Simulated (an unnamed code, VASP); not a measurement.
# Cross-check of GeCl between VASP and the unnamed code

Wanted: the spread between two codes on one cell, functional and k mesh. The cell is taken from a series of runs on this material, whose earlier steps may have relaxed, scaled, displaced or heated it; both programs get it as it stands. Other levels of theory on this material are compared in a session of their own.

Main program and level: unnamed code; plane waves, with VASP 6.6.1 beside it; PBEsol.

### Step 1. Set-up

The cell holds 4 atoms: 2 Cl and 2 Ge. Cell: a = 4.125 Å, b = 4.125 Å, c = 34.234 Å, α = 90.0°, β = 90.0°, γ = 120.0°. Vacuum lies along c.

Structure file:

```xyz
4
Lattice="4.1246 0.0000 0.0000 -2.0623 3.5720 0.0000 0.0000 0.0000 34.2339" Properties=species:S:1:pos:R:3
Cl    0.0000    0.0000    6.6022
Cl    0.0000    2.3813   11.6148
Ge    0.0000    0.0000    8.7663
Ge    0.0000    2.3813    9.4506
```

### Step 2. VASP: zone-centre phonons, PBEsol

Second derivatives magnify differences that forces hide, and they need a tight electronic threshold.

Lines of VASP's logs that name or quote its potential files are left out.

Contents of INCAR:

```
SYSTEM = GeCl
PREC = Accurate
ENCUT = 500
EDIFF = 1E-08
NELM = 120
ISMEAR = 0
SIGMA = 0.01
LREAL = .FALSE.
ALGO = Normal
GGA = PS
NBANDS = 27
LORBIT = 11
LWAVE = .FALSE.
LCHARG = .FALSE.
ISIF = 2
LDIPOL = .TRUE.
IDIPOL = 3
DIPOL = 0.5 0.5 0.266
LVHAR = .TRUE.
IBRION = 8
LASPH = .TRUE.
GGA_COMPAT = .FALSE.
EFERMI = MIDGAP
NELMDL = -8
KPAR = 2
```

Contents of POSCAR:

```
GeCl
1.0
    4.1245845282      0.0000000000      0.0000000000
   -2.0622922641      3.5719949815      0.0000000000
    0.0000000000      0.0000000000     34.2338674142
Cl Ge
2 2
Direct
    0.0000000000      0.0000000000      0.1928553909
    0.3333333333      0.6666666667      0.3392770083
    0.0000000000      0.0000000000      0.2560724233
    0.3333333333      0.6666666667      0.2760599759
```

Contents of KPOINTS:

```
Automatic mesh
0
Gamma
9 9 1
0 0 0
```

The projector-augmented-wave data sets are Cl and Ge_d (PBE family, release 64).

Run with:

```sh
> mpirun -np 2 vasp_std
```

Numbers of over 12 decimals in the logs are rounded to 6 here.

The program printed:

```text
[banner, memory and clock lines left out]
running    2 mpi-ranks, on    1 nodes
 distrk:  each k-point on    1 cores,    2 groups
 distr:  one band on    1 cores,    1 groups

 POSCAR found type information on POSCAR ClGe
 POSCAR found :  2 types and       4 ions
|                                                                             |
|               ----> ADVICE to this user running VASP <----                  |
|                                                                             |
|     You enforced a specific xc type in the INCAR file but a different       |
|     [... a line on the potential file left out ...]
|     I HOPE YOU KNOW WHAT YOU ARE DOING!                                     |
|                                                                             |

 LDA part: xc-table for (Slater+PW92), standard interpolation
 POSCAR, INCAR and KPOINTS ok, starting setup
 FFT: planning ... GRIDC
 FFT: planning ... GRID_SOFT
 FFT: planning ... GRID
 WAVECAR not read
 entering main loop
       N       E                     dE             d eps       ncg     rms          rms(c)
DAV:   1     0.335492479410E+03    0.33549E+03   -0.18357E+04   744   0.145E+03
DAV:   2     0.448007293140E+02   -0.29069E+03   -0.28338E+03   892   0.290E+02
DAV:   3    -0.133551605009E+02   -0.58156E+02   -0.57067E+02   867   0.142E+02
DAV:   4    -0.162008646889E+02   -0.28457E+01   -0.28328E+01   850   0.385E+01
DAV:   5    -0.162883298934E+02   -0.87465E-01   -0.87395E-01   943   0.751E+00
DAV:   6    -0.162906873825E+02   -0.23575E-02   -0.23574E-02  1002   0.993E-01
DAV:   7    -0.162907335533E+02   -0.46171E-04   -0.46169E-04  1013   0.131E-01
DAV:   8    -0.162907365341E+02   -0.29809E-05   -0.29805E-05  1002   0.293E-02    0.814E+00
DAV:   9    -0.160027986409E+02    0.28794E+00   -0.37496E-01   903   0.612E+00    0.512E+00
DAV:  10    -0.159573465650E+02    0.45452E-01   -0.32751E-01   893   0.415E+00    0.836E-01
DAV:  11    -0.159510157646E+02    0.63308E-02   -0.67355E-02   909   0.270E+00    0.185E-01
DAV:  12    -0.159512269460E+02   -0.21118E-03   -0.55957E-03   820   0.644E-01    0.869E-02
DAV:  13    -0.159514265906E+02   -0.19964E-03   -0.75508E-04   925   0.166E-01    0.567E-02
DAV:  14    -0.159516139234E+02   -0.18733E-03   -0.10915E-04   787   0.970E-02    0.243E-02
[...]
DAV:  23    -0.159520284892E+02   -0.33051E-05   -0.70759E-08   699   0.829E-04    0.171E-04
DAV:  24    -0.159520298640E+02   -0.13749E-05   -0.24152E-08   708   0.683E-04    0.752E-05
DAV:  25    -0.159520305175E+02   -0.65350E-06   -0.86609E-09   660   0.312E-04    0.827E-05
DAV:  26    -0.159520308205E+02   -0.30300E-06    0.86363E-10   634   0.276E-04    0.607E-05
DAV:  27    -0.159520308820E+02   -0.61481E-07    0.31739E-09   557   0.138E-04    0.339E-05
DAV:  28    -0.159520309166E+02   -0.34583E-07    0.33978E-09   485   0.763E-05    0.168E-05
DAV:  29    -0.159520309274E+02   -0.10813E-07    0.34866E-09   457   0.543E-05    0.643E-06
DAV:  30    -0.159520309371E+02   -0.97280E-08    0.34823E-09   423   0.404E-05
   1 F= -.15952031E+02 E0= -.15952031E+02  d E =-.284625E-46
 Linear response reoptimize wavefunctions to high precision
DAV:   1    -0.159520309417E+02   -0.45275E-08    0.35141E-09   536   0.279E-05
DAV:   2    -0.159520309415E+02    0.16371E-09    0.35326E-09   423   0.170E-05
DAV:   3    -0.159520309415E+02   -0.21828E-10    0.35228E-09   420   0.115E-05
 Linear response DOF=           4
 Linear response progress:
  Degree of freedom:   1/  4
       N       E                     dE             d eps       ncg     rms          rms(c)
RMM:   1    -0.190161950336E+00   -0.19016E+00    0.22323E-03  4534   0.184E+00
RMM:   2    -0.188325286577E+00    0.18367E-02   -0.12432E-02  3953   0.516E-01    0.677E-02
RMM:   3    -0.188520696870E+00   -0.19541E-03   -0.56529E-04  4197   0.124E-01    0.418E-02
RMM:   4    -0.188611763593E+00   -0.91067E-04   -0.27461E-05  4499   0.294E-02    0.200E-02
RMM:   5    -0.188727206130E+00   -0.11544E-03   -0.83974E-06  4345   0.146E-02    0.376E-03
RMM:   6    -0.188723218590E+00    0.39875E-05   -0.37955E-07  4422   0.352E-03    0.189E-03
RMM:   7    -0.188721015547E+00    0.22030E-05   -0.81783E-08  4654   0.147E-03    0.256E-04
RMM:   8    -0.188721695358E+00   -0.67981E-06   -0.48857E-09  4256   0.386E-04    0.151E-04
RMM:   9    -0.188722033338E+00   -0.33798E-06    0.66567E-09  4657   0.247E-04    0.501E-05
RMM:  10    -0.188721769047E+00    0.26429E-06   -0.25369E-08  4486   0.980E-05    0.174E-05
RMM:  11    -0.188721786497E+00   -0.17451E-07    0.16172E-08  4935   0.652E-05    0.747E-06
RMM:  12    -0.188721865068E+00   -0.78571E-07   -0.19141E-08  4041   0.579E-05    0.174E-06
RMM:  13    -0.188721870022E+00   -0.49541E-08    0.33156E-08  3608   0.540E-05    0.589E-07
 first order change of Fermi-energy   0.77314E-01
 force on displaced ion       1 direction 1 :  -0.444  -0.000  -0.000
 Linear response progress:
  Degree of freedom:   2/  4
       N       E                     dE             d eps       ncg     rms          rms(c)
RMM:   1    -0.296437149207E+00   -0.29644E+00   -0.42214E-01  1206   0.451E+00
RMM:   2    -0.216974895586E+00    0.79462E-01   -0.46456E-02  1128   0.215E+00    0.265E-01
RMM:   3    -0.217404247682E+00   -0.42935E-03   -0.77173E-03  1142   0.845E-01    0.129E-01
RMM:   4    -0.217598185409E+00   -0.19394E-03   -0.50275E-03  1156   0.378E-01    0.480E-02
RMM:   5    -0.217386127031E+00    0.21206E-03   -0.47692E-04  1173   0.183E-01    0.164E-02
RMM:   6    -0.217446112824E+00   -0.59986E-04   -0.57486E-04  1251   0.868E-02    0.993E-03
RMM:   7    -0.217467282876E+00   -0.21170E-04   -0.12674E-04  1226   0.392E-02    0.406E-03
RMM:   8    -0.217492400687E+00   -0.25118E-04   -0.61003E-05  1223   0.192E-02    0.233E-03
RMM:   9    -0.217521442515E+00   -0.29042E-04   -0.20722E-05  1225   0.852E-03    0.654E-04
RMM:  10    -0.217533403911E+00   -0.11961E-04   -0.10549E-05  1208   0.399E-03    0.405E-04
RMM:  11    -0.217557892074E+00   -0.24488E-04   -0.45330E-06  1271   0.321E-03    0.326E-04
RMM:  12    -0.217560739523E+00   -0.28474E-05   -0.11742E-06  1186   0.172E-03    0.165E-04
RMM:  13    -0.217565461098E+00   -0.47216E-05   -0.99429E-07  1207   0.110E-03    0.821E-05
RMM:  14    -0.217567212401E+00   -0.17513E-05   -0.95220E-07  1284   0.669E-04    0.741E-05
RMM:  15    -0.217567550840E+00   -0.33844E-06   -0.31621E-07  1257   0.432E-04    0.246E-05
RMM:  16    -0.217567503620E+00    0.47220E-07    0.76836E-09  1318   0.254E-04    0.163E-05
RMM:  17    -0.217567209513E+00    0.29411E-06    0.13736E-07  1303   0.153E-04    0.161E-05
RMM:  18    -0.217566780543E+00    0.42897E-06    0.30530E-07  1332   0.101E-04    0.564E-06
RMM:  19    -0.217566521198E+00    0.25934E-06    0.18953E-07  1330   0.940E-05    0.339E-06
RMM:  20    -0.217566301023E+00    0.22018E-06    0.89194E-08  1342   0.880E-05    0.203E-06
RMM:  21    -0.217566248425E+00    0.52598E-07    0.24787E-08  1267   0.678E-05    0.995E-07
RMM:  22    -0.217566202885E+00    0.45540E-07    0.53003E-08  1398   0.609E-05    0.439E-07
RMM:  23    -0.217566199258E+00    0.36268E-08    0.13258E-07  1303   0.530E-05    0.872E-07
RMM:  24    -0.217566193371E+00    0.58874E-08   -0.76066E-08  1270   0.513E-05    0.248E-07
 first order change of Fermi-energy   0.17821E+01
 force on displaced ion       1 direction 3 :   0.000  -0.000 -20.338
 Linear response progress:
  Degree of freedom:   3/  4
       N       E                     dE             d eps       ncg     rms          rms(c)
RMM:   1    -0.186001552398E+00   -0.18600E+00    0.90272E+00  2600   0.538E+01
RMM:   2    -0.192971865249E+00   -0.69703E-02   -0.13662E-02  3784   0.891E-01    0.844E-02
RMM:   3    -0.192968166467E+00    0.36988E-05   -0.13622E-03  4097   0.311E-01    0.498E-02
RMM:   4    -0.192771129356E+00    0.19704E-03   -0.15191E-04  4214   0.121E-01    0.693E-03
RMM:   5    -0.192776669997E+00   -0.55406E-05   -0.28308E-05  4576   0.434E-02    0.344E-03
RMM:   6    -0.192787793056E+00   -0.11123E-04    0.81244E-07  4469   0.142E-02    0.515E-04
RMM:   7    -0.192788481041E+00   -0.68798E-06   -0.26374E-06  4668   0.555E-03    0.327E-04
RMM:   8    -0.192788526384E+00   -0.45343E-07    0.86833E-07  4601   0.200E-03    0.734E-05
RMM:   9    -0.192788789018E+00   -0.26263E-06   -0.10635E-07  4751   0.810E-04    0.466E-05
RMM:  10    -0.192789114381E+00   -0.32536E-06    0.87900E-08  4663   0.326E-04    0.818E-06
RMM:  11    -0.192789106167E+00    0.82138E-08   -0.26091E-08  4829   0.135E-04    0.114E-05
 first order change of Fermi-energy  -0.12460E+01
 force on displaced ion       3 direction 1 : -11.705   0.000   0.001
 Linear response progress:
  Degree of freedom:   4/  4
       N       E                     dE             d eps       ncg     rms          rms(c)
RMM:   1    -0.249222172530E+00   -0.24922E+00    0.86513E+00   749   0.505E+01
RMM:   2    -0.214601394290E+00    0.34621E-01   -0.51278E-02  1138   0.251E+00    0.401E-01
RMM:   3    -0.205182295301E+00    0.94191E-02   -0.12502E-02  1239   0.852E-01    0.199E-01
RMM:   4    -0.204187466910E+00    0.99483E-03   -0.22240E-03  1331   0.299E-01    0.103E-01
RMM:   5    -0.203748574589E+00    0.43889E-03   -0.91330E-04  1283   0.174E-01    0.469E-02
RMM:   6    -0.203744698711E+00    0.38759E-05   -0.19315E-04  1311   0.878E-02    0.232E-02
RMM:   7    -0.203814708780E+00   -0.70010E-04   -0.83291E-05  1294   0.494E-02    0.598E-03
RMM:   8    -0.203831085366E+00   -0.16377E-04   -0.27861E-05  1375   0.230E-02    0.307E-03
RMM:   9    -0.203846711183E+00   -0.15626E-04   -0.81289E-06  1263   0.113E-02    0.183E-03
RMM:  10    -0.203856939174E+00   -0.10228E-04   -0.94992E-06  1412   0.729E-03    0.803E-04
RMM:  11    -0.203866507326E+00   -0.95682E-05   -0.86077E-06  1308   0.498E-03    0.427E-04
RMM:  12    -0.203871820464E+00   -0.53131E-05   -0.52161E-06  1352   0.330E-03    0.229E-04
RMM:  13    -0.203873857542E+00   -0.20371E-05   -0.28984E-06  1363   0.210E-03    0.134E-04
RMM:  14    -0.203874794551E+00   -0.93701E-06   -0.18573E-06  1372   0.146E-03    0.105E-04
[...]
RMM:  19    -0.203874914721E+00    0.20882E-06   -0.25331E-07  1410   0.275E-04    0.171E-05
RMM:  20    -0.203874806315E+00    0.10841E-06   -0.21562E-07  1421   0.204E-04    0.714E-06
RMM:  21    -0.203874683449E+00    0.12287E-06   -0.21171E-07  1397   0.160E-04    0.530E-06
RMM:  22    -0.203874634154E+00    0.49295E-07   -0.17495E-07  1447   0.114E-04    0.329E-06
RMM:  23    -0.203874598081E+00    0.36073E-07   -0.19227E-07  1444   0.862E-05    0.229E-06
RMM:  24    -0.203874582635E+00    0.15447E-07   -0.86452E-08  1433   0.665E-05    0.289E-06
RMM:  25    -0.203874566125E+00    0.16509E-07   -0.67715E-08  1409   0.552E-05    0.102E-06
RMM:  26    -0.203874561668E+00    0.44569E-08   -0.43621E-08  1497   0.440E-05    0.143E-06
 first order change of Fermi-energy  -0.42147E+01
 force on displaced ion       3 direction 3 :  -0.000  -0.000  -9.196
 Linear response finished
```

### Going back: the dipole correction in a response run

The input of VASP's phonon run in step 2 combines linear response (IBRION = 8) with the dipole correction (LDIPOL). VASP doesn't warn of that, but in this version the combination can spoil the modes that move atoms along the normal. The modes show it: a free slab can be moved in any direction at no cost, so three of them must be zero, yet only two lie within 10 cm⁻¹ of zero.

The rerun leaves the dipole correction out. Changes to INCAR:

```diff
-LDIPOL = .TRUE.
-IDIPOL = 3
-DIPOL = 0.5 0.5 0.266
-LVHAR = .TRUE.
```

VASP rounds the bands to 28 for these ranks. The runs of the test:

| run | LDIPOL |
| --- | --- |
| first run | on |
| rerun | off |
| finite displacements | on |

The modes in cm⁻¹, with imaginary ones negative and each column sorted, so that a row need not be the same vibration throughout:

| no. | first run | rerun | finite displacements |
| --- | --- | --- | --- |
| 1 | -165.9 | -2.8 | -2.7 |
| 2 | -2.7 | -2.8 | -2.7 |
| 3 | -2.7 | -0.6 | -0.5 |
| 4 | 39.4 | 39.4 | 38.9 |
| 5 | 39.4 | 39.4 | 38.9 |
| 6 | 69.6 | 69.6 | 69.3 |
| 7 | 69.6 | 69.6 | 69.3 |
| 8 | 173.1 | 173.1 | 172.8 |
| 9 | 296.8 | 296.8 | 296.5 |
| 10 | 296.8 | 296.8 | 296.5 |
| 11 | 409.9 | 409.9 | 409.9 |
| 12 | 458.7 | 424.0 | 424.9 |

Finite displacements (IBRION = 6) are an independent check, and do work with the dipole correction. Row by row, the rerun and that check differ by at most 1.0 cm⁻¹. Differences are taken before rounding. The first run was on 2 MPI ranks of Intel Xeon Platinum 8259CL at 2.50GHz (Skylake/Cascade Lake), shared host. The new runs used another build of VASP 6.6.1, on 8 MPI ranks of AMD EPYC (Zen 3) in a virtual machine, shared host.

Row by row, the first run and the rerun differ most at no. 1 (-165.9 against -2.8 cm⁻¹) and no. 12 (458.7 against 424.0 cm⁻¹). The new values replace the first ones. The other numbers above are still those of the first settings.

[end of part 1 of 2]

[Lines on the potential files, build, host, timing and source positions are cut from VASP's logs without a mark.]

[Logs are printed without paths, hosts, clocks, repeated set-up lines and the standing remarks that a program may print on its own settings, such as how far it seeks lower states.]

[Hosts, paths, dates, database ids (printed as entryN), source tags and the programs' standing remarks are cut or masked in the printed files.]

[VASP runs that did not converge can be left out without a line of their own.]
